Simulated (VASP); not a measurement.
A run of VASP 6.6.1 is set up as follows.

The input INCAR:

```
SYSTEM = GdO
  PREC = Accurate
  ENCUT = 520
  EDIFF = 1E-6
  ISMEAR = 0
  SIGMA = 0.05
  LREAL = .False.
  LASPH = .True.
  NELM = 100
  ALGO = Normal
  ISIF = 2
  LWAVE = .False.
  LCHARG = .False.
  ISPIN = 2
  MAGMOM = -2.09 0
  LORBIT = 11
  LMAXMIX = 6
  LDAU = .True.
  LDAUTYPE = 2
  LDAUL = 3 -1
  LDAUU = 5 0
  LDAUJ = 0 0
  LDAUPRINT = 1
  GGA = PS
```

KPOINTS

```
regular mesh
0
Gamma
  7 7 7
  0 0 0
```

Contents of POSCAR:

```
GdO
1.0
    2.8018137600      0.0000000000      0.0000000000
    0.0000000000      2.8018137600      0.0000000000
    0.0000000000      0.0000000000      2.8018137600
Gd O
1 1
Direct
    0.0000000000      0.0000000000      0.0000000000
    0.5000000000      0.5000000000      0.5000000000
```

Potentials or basis: VASP PAW PBE potentials, release 64 (Gd, O).

Launch:

```console
$ cat potpaw_PBE.64/Gd/POTCAR potpaw_PBE.64/O/POTCAR > POTCAR
$ mpirun -np 1 vasp_std > vasp.out
```

**Question.** Estimate the net moment.

**Answer.** -7.24 μB per cell.

**Question.** Predict the site moments.

**Answer.** Gd -6.97; O +0.03 μB.

Eigenvalues of the final occupation matrices:
```
    site  spin  trace                         eigenvalues
site 1 f     1   0.07  0.01 0.01 0.01 0.01 0.01 0.01 0.02
site 1 f     2   6.95  0.99 0.99 0.99 0.99 0.99 0.99 1.00
```

Caveat: the bands computed are all filled at some k points, so no gap is given. The state reached can hang on the start; a lower one may exist.

The PBEsol+U single point behind this (2 atoms in its input) needed 18 s of wall time on one MPI rank of Intel Xeon Platinum 8488C (Sapphire Rapids). The host was shared with other jobs, which can slow a run.

Refining the calculation:

There is a warning in the output of the VASP run above:

```
Your highest band is occupied at some k-points! Unless you are
performing a calculation for an insulator or semiconductor, without
unoccupied bands, you have included TOO FEW BANDS!! Please increase
the parameter NBANDS in file INCAR to ensure that the highest band
is unoccupied at all k-points. It is always recommended to include
a few unoccupied bands to accelerate the convergence of
molecular-dynamics runs (even for insulators or semiconductors),
since the presence of unoccupied bands improves wavefunction
prediction and helps to suppress 'band-crossings'.
```

With 17 bands the highest one wasn't always empty. A run without an empty band can't tell whether further states should be occupied, and if they should, its results are off.

The run was repeated with this line in the INCAR, and nothing else changed:

```
NBANDS = 24
```

The warning no longer appears.

|  | first run | second run |
| --- | --- | --- |
| size of the cell's net moment (μB) | 7.24 | 7.22 |

Here the values hardly move, which could only be known by checking.

Both runs used VASP 6.6.1, the later one in a build with local bug fixes. The second took 31 s on one core of an Intel Xeon Platinum 8375C, on a shared host.
